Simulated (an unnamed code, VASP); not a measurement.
# Cross-check of InSe between VASP and the unnamed code

Wanted: the spread between two codes on one cell, functional and k mesh. The cell is taken from a series of runs on this material, whose earlier steps may have relaxed, scaled, displaced or heated it; both programs get it as it stands.

Method: plane waves, with VASP 6.6.1 beside it; PBEsol, in the unnamed code.

### 1. The starting structure

The cell holds 4 atoms: 2 In and 2 Se. Cell: a = 3.996 Å, b = 3.966 Å, c = 34.100 Å, α = 90.0°, β = 90.0°, γ = 120.2°. Vacuum lies along c.

As a file:

```xyz
4
Lattice="3.9961 0.0000 0.0000 -1.9980 3.4261 0.0000 0.0000 0.0000 34.1000" Properties=species:S:1:pos:R:3
In    0.0000    2.2797   12.3861
In    0.0000    2.2797    9.6139
Se    1.9980    1.1464   13.6802
Se    1.9980    1.1464    8.3198
```

### 2. VASP: zone-centre phonons, PBEsol

Second derivatives magnify differences that forces hide, and they need a tight electronic threshold.

Lines of VASP's logs that name or quote its potential files are left out.

INCAR reads:

```
SYSTEM = InSe
PREC = Accurate
ENCUT = 500
EDIFF = 1E-08
NELM = 120
ISMEAR = 0
SIGMA = 0.01
LREAL = .FALSE.
ALGO = Normal
GGA = PS
NBANDS = 25
LORBIT = 11
LWAVE = .FALSE.
LCHARG = .FALSE.
ISIF = 2
LDIPOL = .TRUE.
IDIPOL = 3
DIPOL = 0.5 0.5 0.323
LVHAR = .TRUE.
IBRION = 8
LASPH = .TRUE.
GGA_COMPAT = .FALSE.
EFERMI = MIDGAP
NELMDL = -8
KPAR = 2
```

POSCAR reads:

```
InSe
1.0
    3.9960860633      0.0000000000      0.0000000000
   -1.9980430317      3.4261049261      0.0000000000
    0.0000000000      0.0000000000     34.0999600000
In Se
2 2
Direct
    0.3326932941      0.6653865882      0.3632279201
    0.3326932941      0.6653865882      0.2819341270
    0.6673067059      0.3346134118      0.4011808051
    0.6673067059      0.3346134118      0.2439812420
```

KPOINTS reads:

```
Automatic mesh
0
Gamma
9 9 1
0 0 0
```

PAW data sets: In_d and Se (PBE family, release 64).

The run is started by

```bash
$ mpirun -np 2 vasp_std
```

Numbers of over 12 decimals in the logs are rounded to 6 here.

The program printed:

```text
[banner, memory and clock lines left out]
running    2 mpi-ranks, on    1 nodes
 distrk:  each k-point on    1 cores,    2 groups
 distr:  one band on    1 cores,    1 groups

 POSCAR found type information on POSCAR InSe
 POSCAR found :  2 types and       4 ions
|                                                                             |
|               ----> ADVICE to this user running VASP <----                  |
|                                                                             |
|     You enforced a specific xc type in the INCAR file but a different       |
|     [... a line on the potential file left out ...]
|     I HOPE YOU KNOW WHAT YOU ARE DOING!                                     |
|                                                                             |

 LDA part: xc-table for (Slater+PW92), standard interpolation
 POSCAR, INCAR and KPOINTS ok, starting setup
 FFT: planning ... GRIDC
 FFT: planning ... GRID_SOFT
 FFT: planning ... GRID
 WAVECAR not read
 entering main loop
       N       E                     dE             d eps       ncg     rms          rms(c)
DAV:   1     0.298506913770E+03    0.29851E+03   -0.14525E+04  1410   0.113E+03
DAV:   2     0.182895387810E+02   -0.28022E+03   -0.27634E+03  1483   0.284E+02
DAV:   3    -0.149507839724E+02   -0.33240E+02   -0.33008E+02  1648   0.123E+02
DAV:   4    -0.160010848865E+02   -0.10503E+01   -0.10487E+01  1552   0.275E+01
DAV:   5    -0.160402482511E+02   -0.39163E-01   -0.39159E-01  1929   0.473E+00
DAV:   6    -0.160411528051E+02   -0.90455E-03   -0.90455E-03  1920   0.656E-01
DAV:   7    -0.160411718845E+02   -0.19079E-04   -0.19079E-04  2010   0.781E-02
DAV:   8    -0.160411722747E+02   -0.39023E-06   -0.39025E-06  1961   0.113E-02    0.653E+00
DAV:   9    -0.155983557066E+02    0.44282E+00   -0.96241E-01  1672   0.169E+01    0.395E+00
DAV:  10    -0.155615744707E+02    0.36781E-01   -0.45274E-01  1858   0.561E+00    0.783E-01
DAV:  11    -0.155560717354E+02    0.55027E-02   -0.48359E-02  1914   0.277E+00    0.557E-01
DAV:  12    -0.155560215758E+02    0.50160E-04   -0.65187E-03  1420   0.418E-01    0.116E-01
DAV:  13    -0.155559055228E+02    0.11605E-03   -0.47566E-04  1979   0.248E-01    0.607E-02
DAV:  14    -0.155558476403E+02    0.57883E-04   -0.27270E-04  1521   0.866E-02    0.225E-02
[...]
DAV:  24    -0.155560809377E+02   -0.77780E-06   -0.69542E-09  1185   0.441E-04    0.220E-04
DAV:  25    -0.155560826726E+02   -0.17349E-05   -0.36410E-08  1090   0.436E-04    0.824E-05
DAV:  26    -0.155560831265E+02   -0.45395E-06   -0.33509E-09  1140   0.263E-04    0.478E-05
DAV:  27    -0.155560835780E+02   -0.45143E-06   -0.50856E-09  1049   0.334E-04    0.455E-05
DAV:  28    -0.155560836574E+02   -0.79462E-07    0.59349E-10  1156   0.163E-04    0.347E-05
DAV:  29    -0.155560837290E+02   -0.71538E-07    0.65935E-10   942   0.953E-05    0.262E-05
DAV:  30    -0.155560837442E+02   -0.15204E-07    0.10110E-09   939   0.627E-05    0.878E-06
DAV:  31    -0.155560837492E+02   -0.50550E-08    0.10602E-09   854   0.392E-05
   1 F= -.15556084E+02 E0= -.15556084E+02  d E =0.000000E+00
 Linear response reoptimize wavefunctions to high precision
DAV:   1    -0.155560837515E+02   -0.23065E-08    0.10778E-09   892   0.258E-05
DAV:   2    -0.155560837515E+02    0.72760E-10    0.10875E-09   755   0.136E-05
DAV:   3    -0.155560837515E+02   -0.25466E-10    0.10860E-09   744   0.962E-06
 Linear response DOF=           6
 Linear response progress:
  Degree of freedom:   1/  6
       N       E                     dE             d eps       ncg     rms          rms(c)
RMM:   1    -0.231411237346E+00   -0.23141E+00   -0.93874E-02  2888   0.440E+00
RMM:   2    -0.233202142184E+00   -0.17909E-02   -0.18034E-02  3247   0.107E+00    0.970E-02
RMM:   3    -0.233338477330E+00   -0.13634E-03   -0.24662E-03  3693   0.352E-01    0.368E-02
RMM:   4    -0.233247280770E+00    0.91197E-04   -0.22462E-04  3779   0.118E-01    0.285E-02
RMM:   5    -0.233237050577E+00    0.10230E-04   -0.36075E-05  3822   0.441E-02    0.603E-03
[...]
RMM:  15    -0.233219670765E+00   -0.68281E-08   -0.66839E-09  4057   0.706E-05    0.326E-05
 first order change of Fermi-energy  -0.98482E-05
 force on displaced ion       1 direction 1 :  -5.103  -0.000   0.000
 Linear response progress:
  Degree of freedom:   2/  6
       N       E                     dE             d eps       ncg     rms          rms(c)
RMM:   1    -0.231203102178E+00   -0.23120E+00   -0.91690E-02  1770   0.440E+00
RMM:   2    -0.233060263335E+00   -0.18572E-02   -0.17638E-02  1981   0.106E+00    0.960E-02
RMM:   3    -0.233203555777E+00   -0.14329E-03   -0.24130E-03  2237   0.348E-01    0.362E-02
RMM:   4    -0.233109919561E+00    0.93636E-04   -0.21706E-04  2305   0.118E-01    0.283E-02
RMM:   5    -0.233101135865E+00    0.87837E-05   -0.55972E-05  2325   0.443E-02    0.578E-03
RMM:   6    -0.233088146620E+00    0.12989E-04   -0.73830E-06  2469   0.188E-02    0.232E-03
RMM:   7    -0.233086683412E+00    0.14632E-05   -0.86174E-06  2449   0.629E-03    0.155E-03
RMM:   8    -0.233080159975E+00    0.65234E-05   -0.39803E-06  2323   0.310E-03    0.634E-04
RMM:   9    -0.233082059952E+00   -0.19000E-05   -0.24805E-06  2476   0.140E-03    0.380E-04
RMM:  10    -0.233082065226E+00   -0.52734E-08   -0.13812E-06  2677   0.684E-04    0.366E-04
[...]
RMM:   5    -0.247964086550E+00    0.10284E-03   -0.92747E-04  2459   0.204E-01    0.147E-01
RMM:   6    -0.247861172282E+00    0.10291E-03   -0.26921E-04  2369   0.976E-02    0.663E-02
RMM:   7    -0.247842260515E+00    0.18912E-04   -0.19022E-04  2144   0.860E-02    0.180E-02
RMM:   8    -0.247828369997E+00    0.13891E-04   -0.55688E-05  2480   0.382E-02    0.148E-02
RMM:   9    -0.247815352008E+00    0.13018E-04   -0.15035E-05  2335   0.172E-02    0.169E-02
RMM:  10    -0.247827037774E+00   -0.11686E-04   -0.79028E-06  2126   0.110E-02    0.114E-02
RMM:  11    -0.247833361395E+00   -0.63236E-05   -0.28746E-06  2314   0.605E-03    0.672E-03
RMM:  12    -0.247844841082E+00   -0.11480E-04   -0.38113E-06  2117   0.664E-03    0.111E-03
RMM:  13    -0.247849150654E+00   -0.43096E-05   -0.14274E-06  2459   0.343E-03    0.148E-03
RMM:  14    -0.247853575688E+00   -0.44250E-05    0.29551E-07  2337   0.206E-03    0.107E-03
[...]
RMM:  21    -0.247864160092E+00    0.45045E-06   -0.47336E-08  2380   0.189E-04    0.698E-05
RMM:  22    -0.247864025140E+00    0.13495E-06   -0.85737E-08  2456   0.109E-04    0.394E-05
RMM:  23    -0.247863929289E+00    0.95852E-07    0.62274E-08  2232   0.862E-05    0.682E-05
RMM:  24    -0.247863802972E+00    0.12632E-06   -0.36221E-08  2482   0.705E-05    0.332E-05
RMM:  25    -0.247863759470E+00    0.43503E-07   -0.62085E-09  2336   0.518E-05    0.807E-06
RMM:  26    -0.247863744423E+00    0.15047E-07    0.70567E-09  2566   0.464E-05    0.350E-06
RMM:  27    -0.247863730478E+00    0.13945E-07    0.41650E-09  2565   0.361E-05    0.422E-06
RMM:  28    -0.247863725928E+00    0.45505E-08    0.71833E-09  2510   0.333E-05    0.150E-06
 first order change of Fermi-energy   0.47150E+00
 force on displaced ion       1 direction 3 :   0.000  -0.053  -7.173
 Linear response progress:
  Degree of freedom:   4/  6
       N       E                     dE             d eps       ncg     rms          rms(c)
RMM:   1    -0.819918570384E-01   -0.81992E-01    0.79089E-02  4152   0.150E+00
RMM:   2    -0.796396952213E-01    0.23522E-02   -0.19726E-03  3085   0.520E-01    0.116E-01
RMM:   3    -0.802077795293E-01   -0.56808E-03   -0.10591E-03  3779   0.199E-01    0.485E-02
RMM:   4    -0.803994681032E-01   -0.19169E-03   -0.15079E-04  3799   0.684E-02    0.155E-02
RMM:   5    -0.804588657350E-01   -0.59398E-04   -0.10278E-05  3973   0.198E-02    0.674E-03
RMM:   6    -0.804541588211E-01    0.47069E-05   -0.11098E-06  3869   0.635E-03    0.224E-03
RMM:   7    -0.804549356873E-01   -0.77687E-06   -0.27748E-07  3966   0.229E-03    0.769E-04
RMM:   8    -0.804576673885E-01   -0.27317E-05    0.22857E-07  3953   0.103E-03    0.282E-04
RMM:   9    -0.804580182558E-01   -0.35087E-06    0.21509E-07  4161   0.342E-04    0.109E-04
RMM:  10    -0.804579239828E-01    0.94273E-07   -0.79326E-08  4154   0.140E-04    0.169E-05
RMM:  11    -0.804579314671E-01   -0.74843E-08   -0.34814E-08  4296   0.637E-05    0.165E-05
 first order change of Fermi-energy  -0.12118E-03
 force on displaced ion       3 direction 1 :  -5.332  -0.004   0.001
 Linear response progress:
  Degree of freedom:   5/  6
       N       E                     dE             d eps       ncg     rms          rms(c)
RMM:   1    -0.818110281897E-01   -0.81811E-01    0.78188E-02  2504   0.150E+00
RMM:   2    -0.794775283057E-01    0.23335E-02   -0.19883E-03  1882   0.520E-01    0.115E-01
RMM:   3    -0.800438887090E-01   -0.56636E-03   -0.10287E-03  2302   0.200E-01    0.478E-02
RMM:   4    -0.802337328208E-01   -0.18984E-03   -0.14109E-04  2308   0.663E-02    0.155E-02
RMM:   5    -0.802990741043E-01   -0.65341E-04   -0.14782E-05  2430   0.220E-02    0.661E-03
RMM:   6    -0.802909139284E-01    0.81602E-05   -0.17624E-06  2379   0.651E-03    0.223E-03
RMM:   7    -0.802919582564E-01   -0.10443E-05   -0.17745E-07  2426   0.225E-03    0.814E-04
RMM:   8    -0.802945778622E-01   -0.26196E-05    0.14420E-07  2395   0.982E-04    0.322E-04
RMM:   9    -0.802951414202E-01   -0.56356E-06    0.19537E-07  2557   0.339E-04    0.130E-04
RMM:  10    -0.802949999934E-01    0.14143E-06    0.42510E-08  2495   0.139E-04    0.692E-05
RMM:  11    -0.802949453348E-01    0.54659E-07   -0.14248E-07  2485   0.734E-05    0.199E-05
RMM:  12    -0.802948904956E-01    0.54839E-07   -0.52040E-08  2491   0.417E-05    0.982E-06
RMM:  13    -0.802949040134E-01   -0.13518E-07   -0.26984E-08  2449   0.303E-05    0.969E-06
RMM:  14    -0.802948993583E-01    0.46551E-08   -0.89464E-10  2138   0.257E-05    0.549E-06
 first order change of Fermi-energy   0.93911E-02
 force on displaced ion       3 direction 2 :   0.000  -5.327  -0.051
 Linear response progress:
  Degree of freedom:   6/  6
       N       E                     dE             d eps       ncg     rms          rms(c)
RMM:   1    -0.173472525144E+00   -0.17347E+00   -0.12310E-01  2467   0.597E+00
RMM:   2    -0.117622621476E+00    0.55850E-01   -0.17715E-01  1961   0.337E+00    0.260E-01
RMM:   3    -0.105296279743E+00    0.12326E-01   -0.69756E-03  2065   0.131E+00    0.815E-02
RMM:   4    -0.105755739395E+00   -0.45946E-03   -0.80833E-04  2056   0.451E-01    0.463E-02
RMM:   5    -0.105946613588E+00   -0.19087E-03   -0.49667E-04  2249   0.144E-01    0.263E-02
RMM:   6    -0.105973358592E+00   -0.26745E-04   -0.73975E-05  2116   0.730E-02    0.210E-02
RMM:   7    -0.106022037280E+00   -0.48679E-04   -0.10517E-04  2221   0.295E-02    0.167E-02
RMM:   8    -0.106035897041E+00   -0.13860E-04   -0.33081E-05  2252   0.110E-02    0.149E-02
RMM:   9    -0.106079925034E+00   -0.44028E-04   -0.20159E-05  1998   0.639E-03    0.898E-03
RMM:  10    -0.106110907119E+00   -0.30982E-04   -0.68729E-06  2291   0.141E-02    0.514E-03
RMM:  11    -0.106110832316E+00    0.74803E-07   -0.34852E-06  2306   0.365E-03    0.575E-03
RMM:  12    -0.106110810459E+00    0.21856E-07   -0.13490E-06  2239   0.139E-03    0.502E-03
RMM:  13    -0.106119629753E+00   -0.88193E-05   -0.12740E-06  2229   0.245E-03    0.389E-03
RMM:  14    -0.106161026564E+00   -0.41397E-04   -0.30804E-06  3267   0.956E-03    0.570E-03
RMM:  15    -0.106160985894E+00    0.40670E-07   -0.13305E-06  2350   0.602E-04    0.579E-03
RMM:  16    -0.106161610674E+00   -0.62478E-06    0.40868E-09  2136   0.337E-04    0.623E-03
RMM:  17    -0.106161532331E+00    0.78343E-07    0.24566E-07  2172   0.296E-04    0.633E-03
 first order change of Fermi-energy  -0.48628E+00
 force on displaced ion       3 direction 3 :   0.000  -0.065  -9.157
 Linear response finished
```

### Correction: the dipole correction in a response run

The input of VASP's phonon run in step 2 combines linear response (IBRION = 8) with the dipole correction (LDIPOL). VASP doesn't warn of that, but in this version the combination can spoil the modes that move atoms along the normal. The modes show it: a free slab can be moved in any direction at no cost, so three of them must be zero, yet only two lie within 10 cm⁻¹ of zero.

The rerun leaves the dipole correction out. Changes to INCAR:

```diff
-LDIPOL = .TRUE.
-IDIPOL = 3
-DIPOL = 0.5 0.5 0.323
-LVHAR = .TRUE.
-KPAR = 2
+KPAR = 8
```

KPAR shares the k points among the ranks. The runs of the test:

| run | LDIPOL |
| --- | --- |
| first run | on |
| rerun | off |
| finite displacements | on |

The modes in cm⁻¹, with imaginary ones negative and each column sorted, so that a row need not be the same vibration throughout:

| no. | first run | rerun | finite displacements |
| --- | --- | --- | --- |
| 1 | -95.6 | -0.4 | -0.3 |
| 2 | -0.4 | -0.4 | -0.2 |
| 3 | -0.4 | -0.2 | -0.2 |
| 4 | 34.4 | 34.5 | 35.2 |
| 5 | 35.0 | 35.0 | 35.3 |
| 6 | 105.5 | 106.5 | 106.5 |
| 7 | 170.8 | 170.8 | 170.8 |
| 8 | 170.9 | 170.8 | 170.9 |
| 9 | 174.6 | 174.6 | 174.7 |
| 10 | 174.7 | 174.7 | 174.7 |
| 11 | 206.2 | 201.5 | 201.7 |
| 12 | 229.2 | 229.0 | 228.9 |

Finite displacements (IBRION = 6) are an independent check, and do work with the dipole correction. Row by row, the rerun and that check differ by at most 0.8 cm⁻¹. The first run was on 2 MPI ranks of Intel Xeon Platinum 8375C at 2.90GHz (Ice Lake), shared host. The new runs used another build of VASP 6.6.1, on 8 MPI ranks of AMD EPYC (Zen 4) in a virtual machine, shared host.

Row by row, the first run and the rerun differ most at no. 1 (-95.6 against -0.4 cm⁻¹). These values supersede the first ones. Other numbers and conclusions above still rest on the first settings, and may be off too.

(Part 1 of 2 ends here.)

[Lines on the potential files, build, host, timing and source positions are cut from VASP's logs without a mark.]

[Logs are printed without paths, hosts, clocks, repeated set-up lines and the standing remarks that a program may print on its own settings, such as how far it seeks lower states.]

[Hosts, paths, dates, database ids (printed as entryN), source tags and the programs' standing remarks are cut or masked in the printed files.]

[VASP runs that did not converge can be left out without a line of their own.]
